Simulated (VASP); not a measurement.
# MgO: a GW gap and what it depends on, part 2 of 3

Aim: test the GW correction to the gap of MgO. The starting structure is a measured crystal structure from the Crystallography Open Database. Cell and atoms stay as given.

VASP 6.6.1.

Results so far: G0W0 (response cutoff 100 eV, 5×5×5 mesh) 7.13 eV; G0W0 (response cutoff 160 eV, 5×5×5 mesh) 7.33 eV.

### Step 4. G0W0 (response cutoff 240 eV, 5×5×5 mesh)

Level of this step: G0W0 on LDA; plane waves and PAW (Mg_GW, O_GW) (VASP).

It reads the orbitals and their derivatives (WAVECAR and WAVEDER) of a run with the empty bands, which follows a ground-state run; neither is shown.

Contents of INCAR:

```
SYSTEM = MgO
PREC = Accurate
ENCUT = 440
ISMEAR = 0
SIGMA = 0.01
LREAL = .FALSE.
GGA = CA
NBANDS = 160
ALGO = EVGW0
NELMGW = 1
ENCUTGW = 240
NOMEGA = 40
PRECFOCK = Fast
NBANDSGW = 12
LWAVE = .FALSE.
LCHARG = .FALSE.
```

Contents of POSCAR:

```
MgO
1.0
    0.0000000000      2.1052050000      2.1052050000
    2.1052050000      0.0000000000      2.1052050000
    2.1052050000      2.1052050000      0.0000000000
Mg O
1 1
Direct
    0.0000000000      0.0000000000      0.0000000000
    0.5000000000      0.5000000000      0.5000000000
```

Contents of KPOINTS:

```
Automatic mesh
0
Gamma
5 5 5
0 0 0
```

The projector-augmented-wave data sets are Mg_GW and O_GW (LDA family, release 64).

Started as:

```console
$ mpirun -np 4 vasp_std
```

Output:

```text
[banner, memory and clock lines left out]
running    4 mpi-ranks, on    1 nodes
[...]
|                                                                             |
|           W    W    AA    RRRRR   N    N  II  N    N   GGGG   !!!           |
|           W    W   A  A   R    R  NN   N  II  NN   N  G    G  !!!           |
|           W    W  A    A  R    R  N N  N  II  N N  N  G       !!!           |
|           W WW W  AAAAAA  RRRRR   N  N N  II  N  N N  G  GGG   !            |
|           WW  WW  A    A  R   R   N   NN  II  N   NN  G    G                |
|           W    W  A    A  R    R  N    N  II  N    N   GGGG   !!!           |
|                                                                             |
|     The default for ENCUTGWSOFT is different in this version of VASP.       |
|     please manually set ENCUTGWSOFT =240 in the INCAR file.                 |
|                                                                             |

 LDA part: xc-table for (Slater(with rela. corr.)+CA(PZ))
[...]
total number of BLAS operations        396.46 Gflops
NQ=   6   -0.4000    0.2000    0.0000,
|.........|.........|.........|.........|.........|.........|.........|.........
 performed       2579000 updates of chi_q(r,r)
 total number of BLAS operations        520.32 Gflops
NQ=   7   -0.2000    0.2000    0.0000,
|.........|.........|.........|.........|.........|.........|.........|.........
 performed       3061000 updates of chi_q(r,r)
 total number of BLAS operations        611.84 Gflops
NQ=   8    0.4000    0.4000    0.0000,
|.........|.........|.........|.........|.........|.........|.........|.........
 performed       3428000 updates of chi_q(r,r)
 total number of BLAS operations        688.93 Gflops
NQ=   9   -0.4000    0.4000    0.0000,
|.........|.........|.........|.........|.........|.........|.........|.........
 performed       3910000 updates of chi_q(r,r)
 total number of BLAS operations        792.73 Gflops
NQ=  10   -0.4000    0.4000    0.2000,
|.........|.........|.........|.........|.........|.........|.........|.........
 performed       4507000 updates of chi_q(r,r)
 total number of BLAS operations        909.08 Gflops
 resolving degeneracies of screened two electron integrals

 calculate QP shifts <psi_nk| G(iteration)W_0 |psi_nk>: iteration 1
 entering main loop
[key lines of the parts left out:]
E-fermi :   5.2237
```

Elapsed: 33 s, on 4 MPI ranks of Intel Xeon Platinum 8375C at 2.90GHz (Ice Lake), shared host; peak memory 0.72 GiB; 2 min of CPU time.

From OUTCAR (step 4):

```text
 QP shifts <psi_nk| G(iteration)W_0 |psi_nk>: iteration 1
 for sc-GW calculations column KS-energies equals QP-energies in previous step
 and V_xc(KS)=  KS-energies - (<T + V_ion + V_H > + <T+V_H+V_ion>^1  + <V_x>^1)
 k-point   1 :       0.0000    0.0000    0.0000
  band No.  KS-energies  QP-energies   sigma(KS)   V_xc(KS)     V^pw_x(r,r')   Z            occupation Imag(sigma)
      1     -14.1209     -16.5639     -21.3183     -17.8014     -29.6017       0.6947       2.0000       1.1605
      2       2.8909       1.5071     -21.5907     -19.8149     -25.1609       0.7792       2.0000       0.0743
      3       2.8909       1.5071     -21.5907     -19.8149     -25.1609       0.7792       2.0000       0.0743
      4       2.8909       1.5071     -21.5907     -19.8149     -25.1609       0.7792       2.0000       0.0743
      5       7.5564       8.9676     -10.9736     -12.6706      -7.5528       0.8315       0.0000      -0.1088
      6      18.4253      20.0991      -7.6592      -9.6840      -3.0856       0.8267       0.0000      -0.1565
      7      18.4253      20.0991      -7.6592      -9.6840      -3.0856       0.8267       0.0000      -0.1565
      8      18.4253      20.0991      -7.6592      -9.6840      -3.0856       0.8267       0.0000      -0.1565
    ...

[... 1 part as in an earlier step ...]

[... 2 further parts left out ...]
[key lines of the parts left out:]
E-fermi :   5.2237
```

G0W0 (response cutoff 240 eV, 5×5×5 mesh): the quasiparticle gap on this mesh is 7.460 eV, +2.795 eV from the LDA gap on the same points, with 160 bands.

### Step 5. GW0 with iterated eigenvalues (response cutoff 160 eV, 5×5×5 mesh)

It reads the orbitals and their derivatives (WAVECAR and WAVEDER) of a run with the empty bands, which follows a ground-state run; neither is shown.

Edit INCAR of step 4 so:

```diff
@@ -7,6 +7,6 @@
 GGA = CA
-NBANDS = 160
+NBANDS = 88
 ALGO = EVGW0
-NELMGW = 1
-ENCUTGW = 240
+NELMGW = 4
+ENCUTGW = 160
 NOMEGA = 40
```

POSCAR is that of step 4.

KPOINTS is that of step 4.

Started as:

```console
$ mpirun -np 4 vasp_std
```

Output:

```text
[banner, memory and clock lines left out]
running    4 mpi-ranks, on    1 nodes
[...]
[... a notice as in an earlier step ...]

 LDA part: xc-table for (Slater(with rela. corr.)+CA(PZ))
 , standard interpolation
 found WAVECAR, reading the header
 POSCAR, INCAR and KPOINTS ok, starting setup
[...]
reading WAVECAR
 the WAVECAR file was read successfully
 initial charge from wavefunction
 available memory per node:    151.59 GB, setting MAXMEM to    155227

 The Fermi energy was updated, please check that it is located mid-gap
 values below the HOMO (VB) or above the LUMO (CB) will cause erroneous energies
 E-fermi :   5.2237

 calculate exact exchange contribution
 the WAVEDER file was read successfully
energies w=
    0.000    0.000    0.987    0.000    1.967    0.000    2.937    0.000
    3.891    0.000    4.827    0.000    5.743    0.000    6.638    0.000
    7.514    0.000    8.371    0.000    9.214    0.000   10.045    0.000
[...]
total number of BLAS operations         58.82 Gflops
NQ=   6   -0.4000    0.2000    0.0000,
|.........|.........|.........|.........|.........|.........|.........|.........
 performed       1407000 updates of chi_q(r,r)
 total number of BLAS operations         78.81 Gflops
NQ=   7   -0.2000    0.2000    0.0000,
|.........|.........|.........|.........|.........|.........|.........|.........
 performed       1670000 updates of chi_q(r,r)
 total number of BLAS operations         94.04 Gflops
NQ=   8    0.4000    0.4000    0.0000,
|.........|.........|.........|.........|.........|.........|.........|.........
 performed       1870000 updates of chi_q(r,r)
 total number of BLAS operations        106.44 Gflops
NQ=   9   -0.4000    0.4000    0.0000,
|.........|.........|.........|.........|.........|.........|.........|.........
 performed       2133000 updates of chi_q(r,r)
 total number of BLAS operations        124.68 Gflops
NQ=  10   -0.4000    0.4000    0.2000,
|.........|.........|.........|.........|.........|.........|.........|.........
 performed       2459000 updates of chi_q(r,r)
 total number of BLAS operations        144.02 Gflops
 resolving degeneracies of screened two electron integrals

 calculate QP shifts <psi_nk| G(iteration)W_0 |psi_nk>: iteration 4
 entering main loop
```

Elapsed: 49 s, on 4 MPI ranks; peak memory 0.56 GiB.

Parts of OUTCAR (step 5):

```text
 QP shifts <psi_nk| G(iteration)W_0 |psi_nk>: iteration 2
 k-point   1 :       0.0000    0.0000    0.0000
  band No. old QP-enery  QP-energies   sigma(KS)   T+V_ion+V_H  V^pw_x(r,r')   Z            occupation Imag(sigma)
      1     -16.4193     -17.0478     -20.9699       3.6805     -29.6017       0.7223       2.0000       1.3806
      2       1.7050       1.4848     -21.2815      22.7058     -25.1609       0.7843       2.0000       0.1498
      3       1.7050       1.4848     -21.2815      22.7058     -25.1609       0.7843       2.0000       0.1498
      4       1.7050       1.4848     -21.2815      22.7058     -25.1609       0.7843       2.0000       0.1498
      5       9.0358       9.2241     -10.9659      20.2270      -7.5528       0.8358       0.0000      -0.0731
      6      20.1336      20.3968      -7.6571      28.1092      -3.0856       0.8263       0.0000      -0.1440
      7      20.1336      20.3968      -7.6571      28.1092      -3.0856       0.8263       0.0000      -0.1440
      8      20.1336      20.3968      -7.6571      28.1092      -3.0856       0.8263       0.0000      -0.1440
    ...

 QP shifts <psi_nk| G(iteration)W_0 |psi_nk>: iteration 3
 k-point   1 :       0.0000    0.0000    0.0000
  band No. old QP-enery  QP-energies   sigma(KS)   T+V_ion+V_H  V^pw_x(r,r')   Z            occupation Imag(sigma)
      1     -17.0478     -17.1939     -20.9270       3.6805     -29.6017       0.7353       2.0000       1.4547
      2       1.4848       1.4427     -21.2746      22.7058     -25.1609       0.7845       2.0000       0.1494
      3       1.4848       1.4427     -21.2746      22.7058     -25.1609       0.7845       2.0000       0.1494
      4       1.4848       1.4427     -21.2746      22.7058     -25.1609       0.7845       2.0000       0.1494
      5       9.2241       9.2441     -10.9790      20.2270      -7.5528       0.8359       0.0000      -0.0748
      6      20.3968      20.4382      -7.6623      28.1092      -3.0856       0.8261       0.0000      -0.1454
      7      20.3968      20.4382      -7.6623      28.1092      -3.0856       0.8261       0.0000      -0.1454
      8      20.3968      20.4382      -7.6623      28.1092      -3.0856       0.8261       0.0000      -0.1454
    ...

 QP shifts <psi_nk| G(iteration)W_0 |psi_nk>: iteration 4
 k-point   1 :       0.0000    0.0000    0.0000
  band No. old QP-enery  QP-energies   sigma(KS)   T+V_ion+V_H  V^pw_x(r,r')   Z            occupation Imag(sigma)
      1     -17.1939     -17.2262     -20.9181       3.6805     -29.6017       0.7378       2.0000       1.4737
      2       1.4427       1.4343     -21.2738      22.7058     -25.1609       0.7847       2.0000       0.1494
      3       1.4427       1.4343     -21.2738      22.7058     -25.1609       0.7847       2.0000       0.1494
      4       1.4427       1.4343     -21.2738      22.7058     -25.1609       0.7847       2.0000       0.1494
      5       9.2441       9.2457     -10.9810      20.2270      -7.5528       0.8354       0.0000      -0.0736
      6      20.4382      20.4446      -7.6633      28.1092      -3.0856       0.8265       0.0000      -0.1456
      7      20.4382      20.4446      -7.6633      28.1092      -3.0856       0.8265       0.0000      -0.1456
      8      20.4382      20.4446      -7.6633      28.1092      -3.0856       0.8265       0.0000      -0.1456
    ...

[... 3 parts as in an earlier step ...]

[... 1 further part left out ...]
[key lines of the parts left out:]
E-fermi :   5.2237
```

GW0 with iterated eigenvalues (response cutoff 160 eV, 5×5×5 mesh): the quasiparticle gap on this mesh is 7.811 eV, +3.146 eV from the LDA gap on the same points, with 88 bands.

### Step 6. G0W0 (response cutoff 100 eV, 6×6×6 mesh)

It reads the orbitals and their derivatives (WAVECAR and WAVEDER) of a run with the empty bands, which follows a ground-state run; neither is shown.

Edit INCAR of step 5 so:

```diff
@@ -7,6 +7,6 @@
 GGA = CA
-NBANDS = 88
+NBANDS = 44
 ALGO = EVGW0
-NELMGW = 4
-ENCUTGW = 160
+NELMGW = 1
+ENCUTGW = 100
 NOMEGA = 40
```

POSCAR is that of step 5.

Contents of KPOINTS:

```
Automatic mesh
0
Gamma
6 6 6
0 0 0
```

Started as:

```console
$ mpirun -np 4 vasp_std
```

Output:

```text
[banner, memory and clock lines left out]
running    4 mpi-ranks, on    1 nodes
[...]
[... a notice as in an earlier step ...]

 LDA part: xc-table for (Slater(with rela. corr.)+CA(PZ))
 , standard interpolation
 found WAVECAR, reading the header
 POSCAR, INCAR and KPOINTS ok, starting setup
[...]
reading WAVECAR
 the WAVECAR file was read successfully
 initial charge from wavefunction
 available memory per node:    150.33 GB, setting MAXMEM to    153940

 The Fermi energy was updated, please check that it is located mid-gap
 values below the HOMO (VB) or above the LUMO (CB) will cause erroneous energies
 E-fermi :   5.2221

 calculate exact exchange contribution
 the WAVEDER file was read successfully
energies w=
    0.000    0.000    0.988    0.000    1.971    0.000    2.942    0.000
    3.899    0.000    4.836    0.000    5.753    0.000    6.650    0.000
    7.528    0.000    8.387    0.000    9.231    0.000   10.064    0.000
[...]
total number of BLAS operations         34.39 Gflops
NQ=  12   -0.3333    0.3333    0.0000,
|.........|.........|.........|.........|.........|.........|.........|.........
 performed       2414000 updates of chi_q(r,r)
 total number of BLAS operations         37.16 Gflops
NQ=  13    0.5000    0.5000    0.0000,
|.........|.........|.........|.........|.........|.........|.........|.........
 performed       2531000 updates of chi_q(r,r)
 total number of BLAS operations         38.67 Gflops
NQ=  14    0.5000    0.3333    0.1667,
|.........|.........|.........|.........|.........|.........|.........|.........
 performed       2804000 updates of chi_q(r,r)
 total number of BLAS operations         42.72 Gflops
NQ=  15   -0.3333    0.3333    0.1667,
|.........|.........|.........|.........|.........|.........|.........|.........
 performed       3050000 updates of chi_q(r,r)
 total number of BLAS operations         46.20 Gflops
NQ=  16   -0.3333    0.5000    0.1667,
|.........|.........|.........|.........|.........|.........|.........|.........
 performed       3266000 updates of chi_q(r,r)
 total number of BLAS operations         48.98 Gflops
 resolving degeneracies of screened two electron integrals

 calculate QP shifts <psi_nk| G(iteration)W_0 |psi_nk>: iteration 1
 entering main loop
```

Run time: 27 s. Hardware: 4 MPI ranks; peak memory 0.56 GiB.

From OUTCAR (step 6):

```text
 QP shifts <psi_nk| G(iteration)W_0 |psi_nk>: iteration 1
 for sc-GW calculations column KS-energies equals QP-energies in previous step
 and V_xc(KS)=  KS-energies - (<T + V_ion + V_H > + <T+V_H+V_ion>^1  + <V_x>^1)
 k-point   1 :       0.0000    0.0000    0.0000
  band No.  KS-energies  QP-energies   sigma(KS)   V_xc(KS)     V^pw_x(r,r')   Z            occupation Imag(sigma)
      1     -14.1229     -16.3456     -20.9211     -17.8014     -29.6022       0.7125       2.0000       1.2147
      2       2.8885       1.9297     -21.0376     -19.8144     -25.1319       0.7838       2.0000       0.1207
      3       2.8885       1.9297     -21.0376     -19.8144     -25.1319       0.7838       2.0000       0.1207
      4       2.8885       1.9297     -21.0376     -19.8144     -25.1319       0.7838       2.0000       0.1207
      5       7.5556       9.0580     -10.8747     -12.6703      -7.6087       0.8367       0.0000      -0.0815
      6      18.4251      20.2462      -7.4818      -9.6845      -3.0923       0.8267       0.0000      -0.1500
      7      18.4251      20.2462      -7.4818      -9.6845      -3.0923       0.8267       0.0000      -0.1500
      8      18.4251      20.2462      -7.4818      -9.6845      -3.0923       0.8267       0.0000      -0.1500
    ...

[... 1 part as in an earlier step ...]

[... 2 further parts left out ...]
[key lines of the parts left out:]
E-fermi :   5.2221
```

G0W0 (response cutoff 100 eV, 6×6×6 mesh): the quasiparticle gap on this mesh is 7.128 eV, +2.461 eV from the LDA gap on the same points, with 44 bands.

### Rerun on a finer frequency grid

One setting of the run of step 5 needs a second look, although the log doesn't warn of it: the frequency grid. With NOMEGA = 40 and the range left to VASP, the grid reaches 234 eV, and near 10 eV its points lie 0.83 eV apart. A coarse grid also brings a wide broadening, because the default CSHIFT goes as OMEGAMAX/NOMEGA, and that shifts the quasiparticle levels.

The cure is more frequencies, with the end of the grid's dense part (OMEGAMAX) set by hand. CSHIFT is fixed as well, or the broadening would change with every grid. After a fresh ground state and empty bands, the GW step runs with these changes:

```diff
-NOMEGA = 40
+NOMEGA = 384
+MAXMEM = 1400
+OMEGAMAX = 30
+CSHIFT = 0.2
```

MAXMEM only caps each rank's memory. Started by `mpirun -np 8 vasp_std`, it gives these band edges in OUTCAR:

```text
 k-point   1 :       0.0000    0.0000    0.0000
  band No. old QP-enery  QP-energies   sigma(KS)   T+V_ion+V_H  V^pw_x(r,r')   Z            occupation Imag(sigma)
    ...
      4       1.4753       1.4675     -21.2397      22.7051     -25.1607       0.7848       2.0000       0.0244
      5       9.2438       9.2461     -10.9804      20.2269      -7.5529       0.8438       0.0000      -0.0322
```

One finer run alone wouldn't show convergence, so it is part of a series:

| run | NOMEGA | OMEGAMAX (eV) | CSHIFT (eV) | spacing near 10 eV (eV) | gap (eV) | wall time |
| --- | --- | --- | --- | --- | --- | --- |
| first run | 40 | default | default | 0.83 | 7.811 | 49 s |
| the same again | 40 | default | default | 0.83 | 7.807 | 53 s |
| test | 192 | 30 | 0.4 | 0.30 | 7.793 | 66 s |
| test | 192 | 30 | 0.2 | 0.30 | 7.779 | 62 s |
| rerun | 384 | 30 | 0.2 | 0.15 | 7.779 | 87 s |

Doubling the grid from 192 to 384 points moves the gap by under 1 meV. Halving the broadening from 0.4 to 0.2 eV moves it by 14 meV. So the frequency integration is now good to about 0.02 eV. The first run was on 4 MPI ranks of Intel Xeon Platinum 8375C at 2.90GHz (Ice Lake), shared host. The new runs used another build of VASP 6.6.1, on 8 MPI ranks of AMD EPYC (Zen 3) in a virtual machine, shared host.

Each of these GW runs was repeated in this way:

| run | first gap (eV) | rerun (eV) | change (eV) | NOMEGA | last doubling (eV) | wall time, on various hosts |
| --- | --- | --- | --- | --- | --- | --- |
| G0W0 on LDA, 44 bands, ENCUTGW 100 eV, 5×5×5 mesh | 7.130 | 7.112 | -0.019 | 40 → 384 | -0.008 | 8 s (4 ranks) → 12 s (4 ranks) |
| G0W0 on LDA, 88 bands, ENCUTGW 160 eV, 5×5×5 mesh | 7.331 | 7.319 | -0.012 | 40 → 384 | -0.006 | 13 s (4 ranks) → 21 s (4 ranks) |
| evGW0 on LDA, 88 bands, ENCUTGW 160 eV, 5×5×5 mesh (step 5) | 7.811 | 7.779 | -0.033 | 40 → 384 | 0.000 | 49 s (4 ranks) → 87 s (8 ranks) |
| G0W0 on LDA, 160 bands, ENCUTGW 240 eV, 5×5×5 mesh (step 4) | 7.460 | 7.439 | -0.022 | 40 → 384 | -0.007 | 33 s (4 ranks) → 54 s (8 ranks) |
| G0W0 on LDA, 44 bands, ENCUTGW 100 eV, 6×6×6 mesh (step 6) | 7.128 | 7.109 | -0.019 | 40 → 384 | +0.003 | 27 s (4 ranks) → 14 s (8 ranks) |

The coarse grids put every gap too high, by 0.01 to 0.03 eV. The reruns' values replace them. Differences between these gaps change by up to 0.021 eV. Any other number above that rests on the quasiparticle levels is still that of the coarse grid. Convergence in the bands, the response cutoff and the k mesh is a separate matter, which this test doesn't settle.

(Continued in part 3 of 3.)

[Lines on the potential files, build, host, timing and source positions are cut from VASP's logs without a mark.]

[Logs are printed without paths, hosts, clocks, repeated set-up lines and the standing remarks that a program may print on its own settings, such as how far it seeks lower states.]

[Hosts, paths, dates, database ids (printed as entryN), source tags and the programs' standing remarks are cut or masked in the printed files.]
